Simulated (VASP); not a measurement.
# SbBr (P4/nmm) in VASP: a series of runs, part 2 of 2

VASP 6.6.1.

**4. Relaxation of cell and atoms, PBE**

This run uses another cell than the first one, of 29.96 Å³/atom, 1.071 times its volume.

The input, INCAR:

```
ALGO = Normal
EDIFF = 1E-6
EDIFFG = -0.04
ENCUT = 600
GGA = PE
IBRION = 2
ISIF = 3
ISMEAR = 0
LASPH = True
LCHARG = False
LREAL = False
LWAVE = False
NELM = 80
NSW = 90
PREC = Accurate
SIGMA = 0.1
```

The input, KPOINTS:

```
k-points
0
Gamma
  4 4 4
```

The input, POSCAR:

```
SbBr
1.0
    4.5605084847      0.0000000000      0.0000000000
    0.0000000000      4.5605084847      0.0000000000
    0.0000000000      0.0000000000      5.7625990363
Sb Br
2 2
Direct
    0.0000000000      0.5000000000      0.2351000000
    0.5000000000      0.0000000000      0.7649000000
    0.0000000000      0.0000000000      0.0000000000
    0.5000000000      0.5000000000      0.0000000000
```

Potentials or basis: VASP PAW PBE potentials, release 64 (Sb, Br).

Started as:

```bash
$ cat potpaw_PBE.64/Sb/POTCAR potpaw_PBE.64/Br/POTCAR > POTCAR
$ mpirun -np 1 vasp_std > vasp.out
```

OUTCAR:

```text
EDIFF = 1E-6
   EDIFFG = -0.04
   ENCUT = 600
   GGA = PE
   IBRION = 2
   ISIF = 3
   ISMEAR = 0
   LASPH = True
   LREAL = False
   NELM = 80
   NSW = 90
   PREC = Accurate

 ion  position               nearest neighbor table
   1  0.000  0.500  0.235-   3 2.65   4 2.65   3 2.65   4 2.65
   2  0.500  0.000  0.765-   3 2.65   4 2.65   4 2.65   3 2.65
   3  0.000  0.000  0.000-   1 2.65   2 2.65   1 2.65   2 2.65
   4  0.500  0.500  0.000-   1 2.65   2 2.65   2 2.65   1 2.65

  LATTYP: Found a simple tetragonal cell.
 ALAT       =     4.5605084847
 C/A-ratio  =     1.2635869565

  Lattice vectors:

 A1 = (   4.5605084847,   0.0000000000,   0.0000000000)
 A2 = (   0.0000000000,   4.5605084847,   0.0000000000)
 A3 = (   0.0000000000,   0.0000000000,   5.7625990363)

Analysis of symmetry for initial positions (statically):
=====================================================================
 Subroutine PRICEL returns:
 Original cell was already a primitive cell.

 Routine SETGRP: Setting up the symmetry group for a
 simple tetragonal supercell.

 Subroutine GETGRP returns: Found 16 space group operations
 (whereof  8 operations were pure point group operations)
 out of a pool of 16 trial point group operations.

The static configuration has the point symmetry D_2d.
 The point group associated with its full space group is D_4h.

Analysis of symmetry for dynamics (positions and initial velocities):
=====================================================================
 Subroutine PRICEL returns:
 Original cell was already a primitive cell.

 Routine SETGRP: Setting up the symmetry group for a
 simple tetragonal supercell.

 Subroutine GETGRP returns: Found 16 space group operations
 (whereof  8 operations were pure point group operations)
 out of a pool of 16 trial point group operations.

The dynamic configuration has the point symmetry D_2d.
 The point group associated with its full space group is D_4h.

 Subroutine INISYM returns: Found 16 space group operations
 (whereof  8 operations are pure point group operations),
 and found     1 'primitive' translations

----------------------------------------------------------------------------------------

                                     Primitive cell

  volume of cell :     119.8519

  direct lattice vectors                    reciprocal lattice vectors
     4.560508485  0.000000000  0.000000000     0.219273794  0.000000000  0.000000000
     0.000000000  4.560508485  0.000000000     0.000000000  0.219273794  0.000000000
     0.000000000  0.000000000  5.762599036     0.000000000  0.000000000  0.173532809

  length of vectors
     4.560508485  4.560508485  5.762599036     0.219273794  0.219273794  0.173532809

  position of ions in fractional coordinates (direct lattice)
     0.000000000  0.500000000  0.235100000
     0.500000000  0.000000000  0.764900000
     0.000000000  0.000000000  0.000000000
     0.500000000  0.500000000  0.000000000

  ion indices of the primitive-cell ions
   primitive index   ion index
                 1           1
                 2           2
                 3           3
                 4           4

----------------------------------------------------------------------------------------

 KPOINTS: k-points

Automatic generation of k-mesh.
 Grid dimensions read from file:
 generate k-points for:    4    4    4

 Generating k-lattice:

  Cartesian coordinates                     Fractional coordinates (reciprocal lattice)
     0.054818449  0.000000000  0.000000000     0.250000000  0.000000000  0.000000000
     0.000000000  0.054818449  0.000000000     0.000000000  0.250000000  0.000000000
     0.000000000  0.000000000  0.043383202     0.000000000  0.000000000  0.250000000

  Length of vectors
     0.054818449  0.054818449  0.043383202

  Shift w.r.t. Gamma in fractional coordinates (k-lattice)
     0.000000000  0.000000000  0.000000000

 Subroutine IBZKPT returns following result:
 ===========================================

 Found     18 irreducible k-points:

 Following reciprocal coordinates:
            Coordinates               Weight
  0.000000  0.000000  0.000000      1.000000
  0.250000  0.000000  0.000000      4.000000
  0.500000  0.000000  0.000000      2.000000
  0.250000  0.250000  0.000000      4.000000
  0.500000  0.250000  0.000000      4.000000
  0.500000  0.500000  0.000000      1.000000
[... 10 lines left out ...]
  0.500000  0.250000  0.500000      4.000000
  0.500000  0.500000  0.500000      1.000000
   k-points           NKPTS =     18   k-points in BZ     NKDIM =     18   number of bands    NBANDS=     16
   number of dos      NEDOS =    301   number of ions     NIONS =      4
   total plane-waves  NPLWV =  62208
   dimension x,y,z NGX =    36 NGY =   36 NGZ =   48
   dimension x,y,z NGXF=    72 NGYF=   72 NGZF=   96
   ions per type =               2   2
   NGX,Y,Z   is equivalent  to a cutoff of  13.12, 13.12, 13.85 a.u.
   NGXF,Y,Z  is equivalent  to a cutoff of  26.25, 26.25, 27.70 a.u.
 SYSTEM =  unknown system
   PREC   = accura    normal or accurate (medium, high low for compatibility)
   ISTART =      0    job   : 0-new  1-cont  2-samecut
   ICHARG =      2    charge: 1-file 2-atom 10-const
   ISPIN  =      1    spin polarized calculation?
   LNONCOLLINEAR =      F non collinear calculations
   LSORBIT =      F    spin-orbit coupling
   LASPH  =      T    aspherical Exc in radial PAW
   ENCUT  =  600.0 eV  44.10 Ry    6.64 a.u.   9.11  9.11 11.51*2*pi/ulx,y,z
   NELM   =     80;   NELMIN=  2; NELMDL= -5     # of ELM steps
   EDIFF  = 0.1E-05   stopping-criterion for ELM
   LREAL  =      F    real-space projection
   EDIFFG = -.4E-01   stopping-criterion for IOM
   NSW    =     90    number of steps for IOM
   IBRION =      2    ionic relax: 0-MD 1-quasi-New 2-CG
   NFREE  =      1    steps in history (QN), initial steepest desc. (CG)
   ISIF   =      3    stress and relaxation
   ISYM   =      2    0-nonsym 1-usesym 2-fastsym
   POTIM  = 0.5000    time-step for ionic-motion
   TEBEG  =    0.0;   TEEND  =   0.0 temperature during run
   PSTRESS=    0.0 pullay stress
   NELECT =      24.0000    total number of electrons
   NUPDOWN=      -1.0000    fix difference up-down
   EMIN   =  10.00;   EMAX   =-10.00  energy-range for DOS
   EFERMI =   0.00;   METHOD = LEGACY
   ISMEAR =     0;   SIGMA  =   0.10  broadening in eV -4-tet -1-fermi 0-gaus
   EFERMI_NEDOS =   21; number of points for ismear=-14 and -15
   IALGO  =     38    algorithm
   IMIX   =      4    mixing-type and parameters
     AMIX     =   0.40;   BMIX     =  1.00
     AMIX_MAG =   1.60;   BMIX_MAG =  1.00
  volume/ion in A,a.u.               =      29.96       202.20
  Fermi-wavevector in a.u.,A,eV,Ry     =   0.957775  1.809933 12.481078  0.917333
  Thomas-Fermi vector in A             =   2.086823
   LORBIT       =      0    0 simple, 1 ext, 2 COOP (PROOUT), +10 PAW based schemes
   GGA     = PE    functional components
   LHFCALC =     F    Hartree Fock is set to
   AEXX    =    0.0000 exact exchange contribution
   IVDW    =     0    specifies the selected vdW correction
   LEPSILON=     F    determine dielectric tensor
   LRPA    =     F    only Hartree local field effects (RPA)
 conjugate gradient relaxation of ions
 non-spin polarized calculation
 Gauss-broadening in eV      SIGMA  =   0.10
  energy-cutoff  :      600.00
  volume of cell :      119.85
 maximum number of plane-waves:      4032
   NGX = 19   NGY = 19   NGZ = 23

--------------------------------------- Ionic step        1  -------------------------------------------

 number of electron      23.9999997 magnetization

 Free energy of the ion-electron system (eV)
  ---------------------------------------------------
  ext. energy  EPLUGINS =         0.00000000
  ---------------------------------------------------
  free energy    TOTEN  =        -7.04730226 eV

  energy without entropy =       -7.03691874  energy(sigma->0) =       -7.04211050

------------------------ aborting loop because EDIFF is reached ----------------------------------------

  FORCE on cell =-STRESS in cart. coord.  units (eV):
  Direction    XX          YY          ZZ          XY          YZ          ZX
  --------------------------------------------------------------------------------------
  -------------------------------------------------------------------------------------
  Total       16.9738079     16.9738079      7.1117140      0.0000000     -0.0000000     -0.0000000
  in kB      226.9054496    226.9054496     95.0692193      0.0000000     -0.0000000     -0.0000000
  external PRESSURE =     182.9600395 kB  Pullay stress =       0.0000000 kB
[... 784 lines left out ...]
      3      -1.4570      2.00000
      4      -1.4570      2.00000
      5       0.1176      2.00000
      6       0.1176      2.00000
[... 8 lines left out ...]
     15       7.6068      0.00000
     16       7.6068      0.00000

[... ionic steps 4 to 32 ...]

--------------------------------------- Ionic step       33  -------------------------------------------

 number of electron      23.9999979 magnetization

------------------------ aborting loop because EDIFF is reached ----------------------------------------
[... 71 lines left out ...]
--------------------------------------- Ionic step       35  -------------------------------------------

 number of electron      23.9999979 magnetization

 Free energy of the ion-electron system (eV)
  ---------------------------------------------------
  ext. energy  EPLUGINS =         0.00000000
  ---------------------------------------------------
  free energy    TOTEN  =       -11.13217422 eV

  energy without entropy =      -11.11119764  energy(sigma->0) =      -11.12168593

 E-fermi :   4.2532     XC(G=0):  -8.8145

 val. band max:        4.2443773879   @ k =   0.5000   0.0000   0.2500
 cond. band min:       4.3128089499   @ k =   0.0000   0.0000   0.2500
 fundamental gap:      0.0684315620
 Fermi energy:         4.2532146473
[... 371 lines left out ...]
  FREE ENERGIE OF THE ION-ELECTRON SYSTEM (eV)
  ---------------------------------------------------
  free  energy   TOTEN  =       -11.1321742203 eV

  energy  without entropy=      -11.1111976422  energy(sigma->0) =      -11.12168593

 reached required accuracy - stopping structural energy minimisation
```

CONTCAR:

```text
SbBr
   1.00000000000000
     5.9736845146352069    0.0000000000000000   -0.0000000000000000
    -0.0000000000000000    5.9736845146352069   -0.0000000000000002
     0.0000000000000000   -0.0000000000000000    3.5603357179240751
  Sb              Br
     2     2
Direct
     1.0000000000000000    0.5000000000000000    0.0022630563147175
     0.5000000000000000    0.0000000000000000    0.9977369436852824
     0.0000000000000000    0.0000000000000000    0.0000000000000000
     0.5000000000000000    0.5000000000000000    0.0000000000000000

  0.00000000E+00  0.00000000E+00  0.00000000E+00
  0.00000000E+00  0.00000000E+00  0.00000000E+00
  0.00000000E+00  0.00000000E+00  0.00000000E+00
  0.00000000E+00  0.00000000E+00  0.00000000E+00
```

Run time: 7.7 min. Hardware: 1 thread of Intel Xeon Platinum 8559C (Emerald Rapids), shared host; peak memory 0.28 GiB.

What came out:

```
Free energy                            : -11.1322 eV
Relaxed volume                         : 31.76 Å³/atom
Relaxed cell                           : a = 5.974 Å, b = 5.974 Å, c = 3.560 Å, α = 90.00°, β = 90.00°, γ = 90.00°
Space group after relaxing (to 0.05 Å) : P4/mmm (No. 123)
Energy gained by relaxing              : 1021.2 meV/atom
Ionic steps                            : 35
Pressure after relaxing                : 0.0 GPa
Largest force after relaxing           : 0.004 eV/Å
```

Forces in eV/Å, atoms in the order of the input:
```
Sb   0.000  0.000 -0.004
Sb   0.000  0.000  0.004
Br   0.000  0.000  0.000
Br   0.000  0.000  0.000
```

Step by step:
| step | energy change (eV) | largest force (eV/Å) | pressure (GPa) | volume (Å³) |
| --- | --- | --- | --- | --- |
| 1 | 0.0000 | 3.7934 | 18.30 | 119.85 |
| 2 | -2.0216 | 0.6873 | -3.35 | 188.87 |
| 3 | -2.3854 | 0.0279 | -0.41 | 161.23 |
| 4 | -2.3857 | 0.0203 | -0.61 | 162.44 |
| 5 | -2.4915 | 0.0345 | -0.67 | 160.20 |
| 6 | -2.7540 | 0.0438 | -0.75 | 152.43 |
| 7 | -3.2954 | 0.2735 | -1.08 | 131.83 |
| 8 | 51.6401 | 0.8958 | 279.88 | 68.26 |
| 9 | -3.3407 | 0.2414 | -0.88 | 131.03 |
| 10 | -2.1447 | 0.4573 | 9.93 | 103.46 |
| 11 | -3.5512 | 0.3357 | -0.68 | 125.50 |
| 12 | -3.5520 | 0.4509 | 1.72 | 115.04 |
| 13 | -3.6415 | 0.3956 | -0.10 | 121.29 |
| 14 | -3.6490 | 0.4254 | 0.27 | 119.58 |
| 15 | -3.6992 | 0.5050 | -0.08 | 121.32 |
| 16 | -3.7186 | 0.4670 | -0.62 | 123.61 |
| 17 | -3.7206 | 0.4795 | -0.50 | 123.04 |
| 18 | -3.7358 | 0.4654 | -0.49 | 123.18 |
| 19 | -3.7789 | 0.4281 | -0.46 | 123.58 |
| 20 | -3.8552 | 0.3719 | -0.44 | 124.38 |
| 21 | -3.9685 | 0.2362 | -0.53 | 125.99 |
| 22 | -4.0119 | 0.0348 | -1.22 | 129.26 |
| 23 | -4.0342 | 0.0431 | 1.79 | 122.76 |
| 24 | -4.0773 | 0.0530 | 0.24 | 125.65 |
| 25 | -4.0773 | 0.0531 | 0.27 | 125.58 |
| 26 | -4.0796 | 0.0516 | -0.08 | 127.00 |
| 27 | -4.0796 | 0.0516 | -0.07 | 127.04 |
| 28 | -4.0800 | 0.0482 | 0.05 | 126.82 |
| 29 | -4.0800 | 0.0477 | 0.06 | 126.79 |
| 30 | -4.0804 | 0.0462 | 0.05 | 126.84 |
| 31 | -4.0814 | 0.0404 | 0.01 | 127.00 |
| 32 | -4.0830 | 0.0293 | -0.06 | 127.31 |
| 33 | -4.0840 | 0.0063 | -0.20 | 127.93 |
| 34 | -4.0845 | 0.0027 | -0.13 | 127.63 |
| 35 | -4.0849 | 0.0039 | 0.01 | 127.05 |

Final structure:
```xyz
4
Lattice="5.9737 0.0000 0.0000 0.0000 5.9737 0.0000 0.0000 0.0000 3.5603" Properties=species:S:1:pos:R:3 pbc="T T T"
Sb    5.9737    2.9868    0.0081
Sb    2.9868    0.0000    3.5523
Br    0.0000    0.0000    0.0000
Br    2.9868    2.9868    0.0000
```

Caveat: the bands computed are all filled at some k points, so no gap is given; spin-orbit coupling is left out, which moves the levels of the heavy elements; this functional lacks dispersion, which binds the layers, so the pressure and a relaxed spacing across them are unreliable.

**5. Single point, PBE**

This run uses another cell than the first one, of 27.46 Å³/atom, 0.981 times its volume.

The input, INCAR:

```
PREC = Accurate ; ENCUT = 520
EDIFF = 1E-6 ; ISMEAR = 0
SIGMA = 0.1 ; LREAL = F
LASPH = T ; NELM = 60
ALGO = Normal ; ISIF = 2
LWAVE = F ; LCHARG = F
GGA = PE ; NBANDS = 20
```

The input, KPOINTS:

```
regular mesh
0
Gamma
  10 10 10
```

The input, POSCAR:

```
SbBr
1.0
    4.7025001079      0.0000000000      0.0000000000
    0.0000000000      4.7025001079      0.0000000000
    0.0000000000      0.0000000000      4.9677300998
Sb Br
2 2
Direct
    0.0000000000      0.5000000000      0.4413216458
    0.5000000000      0.0000000000      0.5586783542
    0.0000000000      0.0000000000      0.0000000000
    0.5000000000      0.5000000000      0.0000000000
```

Started as:

```bash
$ cat potpaw_PBE.64/Sb/POTCAR potpaw_PBE.64/Br/POTCAR > POTCAR
$ mpirun -np 1 vasp_std > vasp.out
```

Wall time 97 s (1 thread of Intel Xeon Platinum 8559C (Emerald Rapids), shared host); peak memory 0.39 GiB.

It converged, with:

```
Free energy            : -10.8137 eV
Pressure               : -0.1 GPa
Largest force          : 0.006 eV/Å
Band gap on the k mesh : zero (band 12 reaches 5.61 eV, above the bottom of band 13 at 4.41 eV)
```

Forces on the atoms (eV/Å):
```
Sb   0.000  0.000 -0.006
Sb   0.000  0.000  0.006
Br   0.000  0.000  0.000
Br   0.000  0.000  0.000
```

Levels at points of the mesh, in eV from the Fermi level:
```
           k point  band 10  band 11  band 12  band 13  band 14  band 15
(0.00, 0.00, 0.00)    -1.52    -0.68    -0.68     0.78     2.16     3.12
(0.50, 0.00, 0.00)    -2.72    -0.06    -0.06     0.73     0.73     1.05
(0.50, 0.50, 0.00)    -3.26    -0.77    -0.77    -0.61    -0.61     4.09
(0.00, 0.00, 0.50)    -2.21    -1.17    -1.17    -0.92    -0.43     2.83
(0.50, 0.00, 0.50)    -3.05    -0.54    -0.54     0.85     0.85     1.95
(0.50, 0.50, 0.50)    -0.75     0.20     0.20     2.02     2.02     3.61
```

Caveat: spin-orbit coupling is left out, which moves the levels of the heavy elements.

**6. The runs side by side**

```csv
task,cell,k mesh,cutoff (eV),gap on the mesh (eV),pressure (GPa),largest force (eV/Å)
single point,"a = 4.718, b = 4.718, c = 5.029 Å, 4 atoms",4 × 4 × 4,520,none,-0.1,0.01
single point,"a = 4.561, b = 4.561, c = 5.763 Å, 4 atoms",4 × 4 × 4,520,none,18.3,3.79
relaxation of cell and atoms,"relaxed from a = 4.561, b = 4.561, c = 5.763 Å, 4 atoms",4 × 4 × 4,600,-,0.0,-
single point,"a = 4.703, b = 4.703, c = 4.968 Å, 4 atoms",10 × 10 × 10,520,none,-0.1,0.01
```

Alike in all rows: level PBE; potentials or basis VASP PAW PBE potentials, release 64 (Sb, Br); no spin polarisation; smearing gaussian 0.1 eV.

Caveats: spin-orbit coupling is left out, which moves the levels of the heavy elements; this functional lacks dispersion, which binds the layers, so the pressure and a relaxed spacing across them are unreliable (some runs); forces of over 1 eV/Å act on the atoms, so gaps and moduli don't describe the material at rest (some runs); the bands computed are all filled at some k points, so no gap is given (some runs).

Total energies depend on the potentials used, so only differences within one code and one set of settings carry meaning.

A closer look at the VASP input:

The output of one of the VASP runs behind these results (SbBr, PBE, 4×4×4 mesh) holds a warning:

```
Your highest band is occupied at some k-points! Unless you are
performing a calculation for an insulator or semiconductor, without
unoccupied bands, you have included TOO FEW BANDS!! Please increase
the parameter NBANDS in file INCAR to ensure that the highest band
is unoccupied at all k-points. It is always recommended to include
a few unoccupied bands to accelerate the convergence of
molecular-dynamics runs (even for insulators or semiconductors),
since the presence of unoccupied bands improves wavefunction
prediction and helps to suppress 'band-crossings'.
```

With 16 bands the highest one wasn't always empty. A run without an empty band can't tell whether further states should be occupied, and if they should, its results are off.

So the calculation was run again with this line in the INCAR, and nothing else changed:

```
NBANDS = 23
```

The warning no longer appears.

|  | first run | second run |
| --- | --- | --- |
| energy per atom, σ → 0 (eV) | -2.7804 | -2.7800 |
| relaxed volume per atom (Å³) | 31.76 | 31.85 |
| relaxed length of the first cell vector (Å) | 5.974 | 5.979 |
| relaxed length of the third cell vector (Å) | 3.560 | 3.564 |

Here the values hardly move, which could only be known by checking.

Both runs used VASP 6.6.1, the later one in a build with local bug fixes. The second took 17 min on one core of an Intel Xeon Platinum 8375C, on a shared host.
